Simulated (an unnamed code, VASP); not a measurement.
**WS2 in two plane-wave programs**

Aim: how closely do two programs agree when they are given the same cell, functional and k mesh? Of the first pair: The structure shown is the start of the unnamed-code relaxation below; VASP solves that cell, so the two are compared at the walk's first step.

Method: plane waves, with VASP 6.6.1 beside it; PBEsol, in the unnamed code.

### 1. Set-up

The cell holds 9 atoms: 3 W and 6 S. Cell: a = 5.448 Å, b = 5.448 Å, c = 29.504 Å, α = 90.0°, β = 90.0°, γ = 60.0°. It derives from WS2. Vacuum lies along c.

### 2. The unnamed code: relaxation, PBEsol

The unnamed code runs on its PAW soft_1 files.

The two programs are compared at the cell with which this relaxation starts, whose forces are those of its first step.

The input, input.yaml:

```yaml
crystal:
  lattice:
    - [4.7179496554, 2.7239095036, 0.0]
    - [0.0, 5.4478190071, 0.0]
    - [0.0, 0.0, 29.504]
  atoms:
    - { symbol: W, position: [0.0233149638, -0.0466301983, 0.3389370858] }
    - { symbol: W, position: [0.3333335362, 0.3333331061, 0.3389370933] }
    - { symbol: W, position: [0.6433514999, 0.7132970922, 0.3389371007] }
    - { symbol: S, position: [0.9943955357, 0.3333331483, 0.3895885222] }
    - { symbol: S, position: [0.3389379977, 0.6610619992, 0.3944486903] }
    - { symbol: S, position: [0.6666662633, 1.0056048525, 0.394448566] }
    - { symbol: S, position: [0.3277286202, 0.0056046617, 0.2834254787] }
    - { symbol: S, position: [0.6722713285, 0.3333331663, 0.2882856519] }
    - { symbol: S, position: [5.14e-08, 0.6610619687, 0.2834254741] }
  periodic: [true, true, false]
kpoints:
  mp_grid: { grid: [9, 9, 1] }
hamiltonian:
  xc: pbesol
  pseudopotentials: { kind: paw, paw: { folder: soft_1 }, xc_functional: pbe }
scf:
  occupations: { method: methfessel_paxton, width: 0.2 }
output:
  forces: true
  stress: true
  eigenvalues: true
  write_density: true
  write_potential: true
  elf: true
  volumetric_format: npy
relax:
  adjacent_minimum: "off"
  f_tol: 0.002
  max_steps: 120
  cell: { stress_2d_tol: 0.005 }
```

On the command line:

```console
dft run input.yaml --threads 4 --pin off --max-ram 16384MiB --backend cpu --events-out ev --progress --plain --runs-dir out
```

Numbers of over 12 decimals in the logs are rounded to 6 here.

Output:

```text
Warning: the atoms were moved onto the symmetric positions of the space group found under crystal.symmetry.tolerance 1.0e-5 (fractional; no operation is sought that the atoms, as they stand in a round, miss by more than twice it, and no atom is moved by as much as it), and the run uses the moved positions. Before a round's move an operation carried an atom to 4.18e-6 Å from where it should land, the largest such dist [...]
Engine: dft, aarch64-unknown-linux-gnu
Pseudopotentials: kind: paw
Pseudopotential: W, paw, valence charge 14, recommended cutoff 420 eV (normal), soft_1/W.paw
Pseudopotential: S, paw, valence charge 6, recommended cutoff 420 eV (normal), soft_1/S.paw
Functional definition: PBEsol
  exchange = pbesol_x
  correlation = pbesol_c
Crystal: 9 atoms, lattice volume = 758.328 Å³
Basis set: ecut = 420 eV, 14757 PW (Γ), exchange–correlation on 80×80×400 points (8 copies of the dense FFT grid, shifted against one another)
Bands: 48, of which v1, the nominal top of the filled ones, is band 39 counted from 1 (38 counted from 0)
Symmetry: 4 space group operations
Space group: C2/m (ITA 12), of the structure as read, at distance tolerance 9.1e-5 Å
k-points: 25 of 81
Non-local potential: W, projectors of the file, l = 0: 3, l = 1: 2, l = 2: 2, l = 3: 1
Non-local potential: S, projectors of the file, l = 0: 2, l = 1: 2, l = 2: 1
PAW form: soft (Blöchl's): semilocal exchange-correlation on the pseudo side does not see the compensation charge
PAW frozen core: W, regenerated for the run's functional, and the local potential with it (the file was generated under x = pbe(κ = 0.804, μ = 0.219515), c = pbe(β = 0.066725))
PAW frozen core: S, regenerated for the run's functional, and the local potential with it (the file was generated under x = pbe(κ = 0.804, μ = 0.219515), c = pbe(β = 0.066725))
PAW one-centre angular grid: W, 590 points (default); XC on 64 Gauss nodes
PAW one-centre angular grid: S, 110 points (default); XC on 64 Gauss nodes
[...]
SCF iter   4: F=—  HF=-36087.887022 eV  |F-HF|=—  |Δ(HF+E_count)|=   4.15e-9  S|Δr|=    0.00e0  Δρ=2.61e-7  dr2=9.98e-10  ethr=5.74e-11  ⟨swp⟩=3.5  Hψ=2524  notcnv=0
SCF iter   5: F=-36087.887022 eV  HF=-36087.887022 eV  |F-HF|=1.16e-10  |Δ(HF+E_count)|=  4.44e-10  S|Δr|=    0.00e0  Δρ=8.01e-8  dr2=6.03e-11  ethr=1.00e-12  ⟨swp⟩=10.8  Hψ=11503  notcnv=0
SCF 8 converged in 5 iterations: F = -36087.887022 eV  dr2 = 6.03e-11
relax step   8: F+E_penalty+E_count = -36087.88702213 eV  Δ(F+E_penalty+E_count) = +4.206e-6 eV  max|allowed force component| = 4.327e-4 eV/Å  Δτ_max = 0.0001 Å  P = -0.001 N/m  Ω = 784.165 Å³  energy of the carried Pulay correction = -4.686e-6 eV  fix = [c, alpha, beta]  reactions: c -0.000 N/m; alpha +0.000, beta +0.000 N/m/rad  (5 SCF iters, dr2 threshold 7.23e-11 eV, accepted)
iter 1 solved again at ethr=4.97e-7 eV; its pass at ethr=3.10e-3 eV (dr2=3.88e-4 eV) is discarded
SCF iter   1: F=—  HF=-36087.887073 eV  |F-HF|=—  |Δ(HF+E_count)|=         —  Δρ=1.05e-6  dr2=2.50e-8  ethr=4.97e-7  ⟨swp⟩=7.4  Hψ=15458  notcnv=0
eigensolver tolerance schedule: the retry pair's looser diagonalisation over-reported the residual by 15508.92 of it (diagonalisation noise at an unbounded share of the residual, at the tolerance the schedule requests for it); recorded, not acted on — ethr = c·dr2/N_el stays at c = 1.0e-1
SCF iter   2: F=—  HF=-36087.887027 eV  |F-HF|=—  |Δ(HF+E_count)|=   4.54e-5  S|Δr|=    0.00e0  Δρ=2.37e-6  dr2=2.06e-7  ethr=3.20e-11  ⟨swp⟩=6.8  Hψ=5799  notcnv=0
SCF iter   3: F=—  HF=-36087.887027 eV  |F-HF|=—  |Δ(HF+E_count)|=   2.64e-8  S|Δr|=    0.00e0  Δρ=7.72e-7  dr2=1.00e-8  ethr=3.20e-11  ⟨swp⟩=4.0  Hψ=2870  notcnv=0
SCF iter   4: F=—  HF=-36087.887027 eV  |F-HF|=—  |Δ(HF+E_count)|=   7.35e-8  S|Δr|=    0.00e0  Δρ=5.20e-7  dr2=6.46e-9  ethr=1.29e-11  ⟨swp⟩=2.2  Hψ=1775  notcnv=0
SCF iter   5: F=—  HF=-36087.887027 eV  |F-HF|=—  |Δ(HF+E_count)|=   4.88e-8  S|Δr|=    0.00e0  Δρ=3.20e-7  dr2=2.52e-9  ethr=8.29e-12  ⟨swp⟩=2.3  Hψ=1762  notcnv=0
SCF iter   6: F=—  HF=-36087.887027 eV  |F-HF|=—  |Δ(HF+E_count)|=   1.86e-8  S|Δr|=    0.00e0  Δρ=1.80e-7  dr2=7.11e-10  ethr=3.23e-12  ⟨swp⟩=2.7  Hψ=2047  notcnv=0
SCF iter   7: F=—  HF=-36087.887027 eV  |F-HF|=—  |Δ(HF+E_count)|=   3.41e-9  S|Δr|=    0.00e0  Δρ=8.71e-8  dr2=1.62e-10  ethr=9.12e-13 (applied; sched 1.00e-12)  ⟨swp⟩=2.8  Hψ=2053  notcnv=0
SCF iter   8: F=—  HF=-36087.887027 eV  |F-HF|=—  |Δ(HF+E_count)|=   1.16e-9  S|Δr|=    0.00e0  Δρ=3.20e-8  dr2=2.66e-11  ethr=2.08e-13 (applied; sched 1.00e-12)  ⟨swp⟩=2.8  Hψ=2299  notcnv=0
SCF iter   9: F=-36087.887027 eV  HF=-36087.887027 eV  |F-HF|=5.09e-11  |Δ(HF+E_count)|=  7.28e-11  S|Δr|=    0.00e0  Δρ=3.14e-9  dr2=1.91e-13  ethr=1.00e-12  ⟨swp⟩=14.6  Hψ=9918  notcnv=0
SCF 9 converged in 9 iterations: F = -36087.887027 eV  dr2 = 1.91e-13
relax step   9: F+E_penalty+E_count = -36087.88702742 eV  Δ(F+E_penalty+E_count) = -5.290e-6 eV  max|allowed force component| = 4.340e-4 eV/Å  Δτ_max = 0.0000 Å  P = -0.001 N/m  Ω = 784.165 Å³  fix = [c, alpha, beta]  reactions: c -0.000 N/m; alpha +0.000, beta +0.000 N/m/rad  stress off target by 1.36e-3 N/m on what of the cell is left free  SCF on the basis re-selected at this cell (its energy is not comparable with the rows above)  (9 SCF iters)
basis re-selected at this cell: Δ(F+E_penalty+E_count) = -5.290e-6 eV, ΔP = -0.000 N/m vs the last step (what re-selecting the basis moved, of the pressure what is left beyond the Pulay correction that the steps carried, after the strain that the cell walked since its last selection, with what the two solves' SCF thresholds leave and, on support functions, any second-order correction that the steps lacked; it is no m [...]
SCF converged after 9 iterations
Stability not checked: this state was not tested for a lower state beside it, because cold or Methfessel-Paxton smearing, or corrected tetrahedra, fill the levels in a way that the test cannot read (fill_not_monotonic; see scf.lower_state_search)
Free energy (F): -36087.887027 eV
Harris-Foulkes:  -36087.887027 eV  (|F-HF|=5.09e-11)
Internal energy: -36087.893134 eV  (E = F + TS)
E sigma→0 (E₀):  -36087.888554 eV
Entropy (-TS):   0.006106 eV (0.678 meV/atom)
Fermi energy:    -4.971703 eV
Step filling:    the computed levels leave a gap of 0.0102 eV = 0.1 smearing widths at the electron count; against every level under it full and every level over it empty, smearing changes F+E_penalty+E_count by -0.845 meV and its σ→0 estimate by -2.371 meV
--- Per-component energies (eV) ---
  E_band       = -1868.095581
  E_kinetic    = 1902.556675
  E_local      = -128023.063185  (includes V_loc(G=0)·N_el)
  E_nonlocal   = 140.872304
  E_hartree    = 62925.883731
  E_xc         = -1326.188063
  E_vxc        = -1189.356280  (∫ρ·V_xc dr)
  E_paw        = -28907.238869  (= ΣΔE_a)
  E_vpaw       = -550.873085  (= ΣTr[D̂ρ^β])
  E_aug_tail   = 0.000454  (compensation charges beyond the density's cutoff)
  E_ewald      = 57198.246549
  E_core_change = 1.037270  (= ΣΔE_core)
  E_smearing   = 0.006106  (= −TS)
  E_closure    = 0.000000  (closes the sum)
  Σ components = -36087.887027   (vs F -36087.887027, Δ=0.00e0)
--- Forces (eV/Å), atoms counted from 1 ---
  atom   1  W     -0.00015806     0.00027377     0.00000000
  atom   2  W      0.00000000     0.00000000     0.00000000
  atom   3  W      0.00015806    -0.00027377     0.00000000
  atom   4  S      0.00005814     0.00003357    -0.00043402
  atom   5  S      0.00008159     0.00003657     0.00007477
  atom   6  S      0.00007247     0.00005237     0.00007477
  atom   7  S     -0.00008159    -0.00003657    -0.00007477
  atom   8  S     -0.00005814    -0.00003357     0.00043402
  atom   9  S     -0.00007247    -0.00005237    -0.00007477
  max |Σ_I F_I| component: 0.00e0 eV/Å
--- 2D stress c σ (N/m, compression-positive) ---
       -0.001057      -0.000518      -0.000000
       -0.000518      -0.000459      -0.000000
       -0.000000      -0.000000      -0.000000
  P = ½ c Tr σ = -0.0008 N/m
--- Band table (eV; the first three rows and the last of 25) ---
  k-point 0: bands = [... 35 lower, -6.0141, -5.8190, -5.4697, -5.4652, -4.6570, -4.6373, -4.5775, -3.9175, ... 5 higher]
  k-point 1: bands = [... 35 lower, -6.0839, -6.0566, -5.8461, -5.0229, -4.7749, -4.6479, -4.3192, -3.7908, ... 5 higher]
  k-point 2: bands = [... 35 lower, -6.5998, -6.3248, -5.8802, -4.9376, -4.8941, -4.4882, -4.0083, -3.5641, ... 5 higher]
  k-point 24: bands = [... 35 lower, -7.1485, -6.7528, -6.6202, -6.0113, -4.3726, -4.1964, -3.9089, -2.9676, ... 5 higher]
--- Relaxed structure (7 steps of the walk, 6 accepted, 2 SCFs on fresh bases) ---
  F+E_penalty+E_count = -36087.88702742 eV   max|allowed force component| = 4.340e-4 eV/Å   (the final SCF, on the basis selected at the relaxed cell)
  cell:  # Å, volume = 784.1655 Å³
    - [4.768160, 2.752899, 0]
    - [-0.029583, 5.557036, 0]
    - [0, 0, 29.504]
  atoms:
    - { symbol: W, position: [0.025967, -0.051934, 0.338937] }
    - { symbol: W, position: [0.333333, 0.333333, 0.338937] }
    - { symbol: W, position: [0.640700, 0.718601, 0.338937] }
    - { symbol: S, position: [0.989218, 0.333333, 0.386970] }
    - { symbol: S, position: [0.343715, 0.658199, 0.393547] }
    - { symbol: S, position: [0.668581, 1.008468, 0.393547] }
    - { symbol: S, position: [0.322952, 0.00846755, 0.284327] }
    - { symbol: S, position: [0.677449, 0.333333, 0.290904] }
    - { symbol: S, position: [-0.00191407, 0.658199, 0.284327] }
```

Elapsed: 4 min, on 4 threads of Arm Neoverse V1, shared host; peak memory 1.7 GiB.

(Part 1 of 2 ends here.)

[Lines on the potential files, build, host, timing and source positions are cut from VASP's logs without a mark.]

[Logs are printed without paths, hosts, clocks, repeated set-up lines and the standing remarks that a program may print on its own settings, such as how far it seeks lower states.]

[Hosts, paths, dates, database ids (printed as entryN), source tags and the programs' standing remarks are cut or masked in the printed files.]
